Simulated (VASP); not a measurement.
Wanted: the native input for a VASP 6.6.1 run.

| Property | Result |
| --- | --- |
| Task | relaxation of cell and atoms |
| Functional | RPBE |
| Potentials or basis | VASP PAW PBE potentials, release 64 (Te) |
| Cutoff | 600 eV |
| k mesh | 4 × 4 × 4 |
| Occupations | fermi-dirac, width 0.1 eV |
| Spin | no spin polarisation |
| Dipole correction | no |
| Further INCAR settings | ALGO = Normal; EDIFF = 1e-06; IBRION = 2; EDIFFG = -0.01; NSW = 80; ISIF = 3 |

The structure of Te lies in POSCAR:

```
Te
1.0
    6.1330711348      0.0000000000      0.0000000000
    0.0000000000      6.1330711348      0.0000000000
    0.0000000000      0.0000000000      6.1330711348
Te
8
Direct
    0.0000000000      0.0000000000      0.0000000000
    0.5000000000      0.5000000000      0.5000000000
    0.2500000000      0.0000000000      0.5000000000
    0.7500000000      0.0000000000      0.5000000000
    0.5000000000      0.2500000000      0.0000000000
    0.5000000000      0.7500000000      0.0000000000
    0.0000000000      0.5000000000      0.2500000000
    0.0000000000      0.5000000000      0.7500000000
```

These files were run (other wordings do the same):

INCAR

```
PREC     = Accurate       # precision mode
ENCUT    = 600            # plane-wave cutoff, eV
EDIFF    = 1E-6           # SCF threshold, eV
ISMEAR   = -1             # smearing method
SIGMA    = 0.1            # smearing width, eV
LREAL    = False          # projectors in reciprocal space
LASPH    = True           # aspherical terms in the spheres
NELM     = 80             # most SCF steps
ALGO     = Normal         # electronic algorithm
ISIF     = 3              # what is computed and relaxed
LWAVE    = False          # write WAVECAR
LCHARG   = False          # write CHGCAR
GGA      = RP             # functional
IBRION   = 2              # ionic algorithm
NSW      = 80             # ionic steps
EDIFFG   = -0.01          # ionic threshold
```

KPOINTS

```
Automatic mesh
0
Gamma
  4 4 4
```

Potentials or basis: VASP PAW PBE potentials, release 64 (Te).

Launch:

```bash
$ cat potpaw_PBE.64/Te/POTCAR > POTCAR
$ mpirun -np 1 vasp_std > vasp.out
```

It gave:

- Relaxed volume: 29.98 Å³/atom
- Relaxed cell: a = 6.213 Å, b = 6.213 Å, c = 6.213 Å, α = 90.00°, β = 90.00°, γ = 90.00°
- Space group after relaxing (to 0.05 Å): Pm-3n (No. 223)
- Energy gained by relaxing: 6.6 meV/atom
- Ionic steps: 3
- Pressure after relaxing: 0.0 GPa

Caveat: the PAW data sets were made with another functional, which shifts forces and pressure a little.

It took 3.2 min on 1 thread of Intel(R) Xeon(R) Platinum 8375C CPU @ 2.90GHz (Ice Lake), on a shared host, peak memory 0.38 GiB.

A closer look at the VASP input:

There is a warning in the output of the VASP run above:

```
Your highest band is occupied at some k-points! Unless you are
performing a calculation for an insulator or semiconductor, without
unoccupied bands, you have included TOO FEW BANDS!! Please increase
the parameter NBANDS in file INCAR to ensure that the highest band
is unoccupied at all k-points. It is always recommended to include
a few unoccupied bands to accelerate the convergence of
molecular-dynamics runs (even for insulators or semiconductors),
since the presence of unoccupied bands improves wavefunction
prediction and helps to suppress 'band-crossings'.
```

With 29 bands the highest one wasn't always empty. A run without an empty band can't tell whether further states should be occupied, and if they should, its results are off.

The run was repeated with this line in the INCAR, and nothing else changed:

```
NBANDS = 41
```

The warning no longer appears.

|  | first run | second run |
| --- | --- | --- |
| energy per atom, σ → 0 (eV) | -2.2706 | -2.2742 |
| relaxed volume per atom (Å³) | 29.98 | 29.94 |
| relaxed length of the first cell vector (Å) | 6.213 | 6.210 |

With the change the energy per atom falls by 0.0036 eV. As far as this setting goes, the second run's values are the better ones. The other settings and the input cell are as before, and weren't tested.

Both runs used VASP 6.6.1, the later one in a build with local bug fixes that don't change this comparison. The second took 182 s on one core of an Intel Xeon 6975P-C, on a shared host.
